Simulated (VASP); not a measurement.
# SiB4C: relaxation of cell and atoms with PBE

The system is SiB4C.

```
Si B C
1.0
     3.15604    0.00000    0.00000
     0.00000    3.15604    0.00000
     0.00000    0.00000    5.28831
Si B C
1 4 1
Direct
  0.00000 0.00000 0.00000
  0.00000 0.00000 0.59933
  0.50000 0.50000 0.09935
  0.50000 0.50000 0.90065
  0.00000 0.00000 0.40067
  0.50000 0.50000 0.50000
```

The cell was generated, and may not be a known phase.

* Program: VASP 6.6.1
* Task: relaxation of cell and atoms
* Functional: PBE
* Potentials or basis: VASP PAW PBE potentials, release 64 (Si, B, C)
* Cutoff: 600 eV
* k mesh: 6 × 6 × 4
* Occupations: gaussian, width 0.1 eV
* Spin: no spin polarisation
* Dipole correction: no
* Further INCAR settings: ALGO = Normal; EDIFF = 1e-06; IBRION = 2; EDIFFG = -0.04; NSW = 90; ISIF = 3

| Quantity | Value |
| --- | --- |
| Relaxed volume | 8.28 Å³/atom |
| Relaxed cell | a = 2.365 Å, b = 2.365 Å, c = 8.882 Å, α = 90.00°, β = 90.00°, γ = 90.00° |
| Space group after relaxing (to 0.1 Å) | P4/mmm (No. 123) |
| Pressure after relaxing | -0.3 GPa |
| Largest force after relaxing | 0.013 eV/Å |

Forces on the atoms (eV/Å):
```
Si   0.000  0.000  0.000
B    0.000  0.000 -0.005
B    0.000  0.000 -0.013
B    0.000  0.000  0.013
B    0.000  0.000  0.005
C    0.000  0.000  0.000
```

Stress tensor (GPa, compression positive):
```
-0.23  0.00  0.00
 0.00 -0.23  0.00
 0.00  0.00 -0.51
```

Final structure:
```yaml
crystal:
  lattice:
    - [2.36483, 0.00000, 0.00000]
    - [0.00000, 2.36483, 0.00000]
    - [0.00000, 0.00000, 8.88186]
  atoms:
    - { symbol: Si, position: [0.00000, 0.00000, 0.00000] }
    - { symbol: B, position: [0.00000, 0.00000, 0.22998] }
    - { symbol: B, position: [0.50000, 0.50000, 0.67287] }
    - { symbol: B, position: [0.50000, 0.50000, 0.32713] }
    - { symbol: B, position: [0.00000, 0.00000, 0.77002] }
    - { symbol: C, position: [0.50000, 0.50000, 0.50000] }
```

Levels at points of the mesh, in eV from the Fermi level:
```
           k point  band 7  band 8  band 9  band 10  band 11  band 12  band 13  band 14
(0.00, 0.00, 0.00)   -0.84    1.72    1.72     2.80     2.80     5.20     5.20     8.18
(0.50, 0.00, 0.00)   -5.47   -4.87   -3.77    -3.01     3.16     4.02     4.11     7.76
(0.50, 0.50, 0.00)   -3.01   -2.37   -2.37    -1.86    -0.60    -0.23    -0.23    -0.08
(0.00, 0.00, 0.50)    0.46    1.74    1.74     2.77     2.77     5.25     5.25     5.64
(0.50, 0.00, 0.50)   -6.42   -5.10   -4.11    -1.65     2.26     3.35     4.11     7.83
(0.50, 0.50, 0.50)   -3.00   -1.92   -1.62    -1.62    -1.24    -1.24    -0.40     0.65
```

It took 9.8 min on 1 thread of Intel(R) Xeon(R) 6975P-C (Granite Rapids) (shared host), peak memory 0.19 GiB.

Caveat: the highest band isn't always empty, so the run may have too few bands; a cell axis changed by over 15 % at a fixed basis, so the end point is rough.

Follow-up:

There is a warning in the output of the VASP run above:

```
Your highest band is occupied at some k-points! Unless you are
performing a calculation for an insulator or semiconductor, without
unoccupied bands, you have included TOO FEW BANDS!! Please increase
the parameter NBANDS in file INCAR to ensure that the highest band
is unoccupied at all k-points. It is always recommended to include
a few unoccupied bands to accelerate the convergence of
molecular-dynamics runs (even for insulators or semiconductors),
since the presence of unoccupied bands improves wavefunction
prediction and helps to suppress 'band-crossings'.
```

With 14 bands the highest one wasn't always empty. A run without an empty band can't tell whether further states should be occupied, and if they should, its results are off.

So the calculation was run again with this line in the INCAR, all else as before:

```
NBANDS = 20
```

The warning no longer appears.

|  | first run | second run |
| --- | --- | --- |
| energy per atom, σ → 0 (eV) | -5.8532 | -5.5096 |
| relaxed volume per atom (Å³) | 8.28 | 8.03 |
| relaxed length of the first cell vector (Å) | 2.365 | 2.964 |
| relaxed length of the third cell vector (Å) | 8.882 | 5.485 |

The two relaxations end in noticeably different cells, so the difference may come largely from reaching another minimum, and not from the setting alone. The second run's values belong to that other cell.

Both runs used VASP 6.6.1, the later one in a build with local bug fixes that don't change this comparison. The second took 10 min on one core of an Intel Xeon 6975P-C, on a shared host.

The calculation was launched with:

```sh
cat potpaw_PBE.64/Si/POTCAR potpaw_PBE.64/B/POTCAR potpaw_PBE.64/C/POTCAR > POTCAR
mpirun -np 1 vasp_std > vasp.out
```
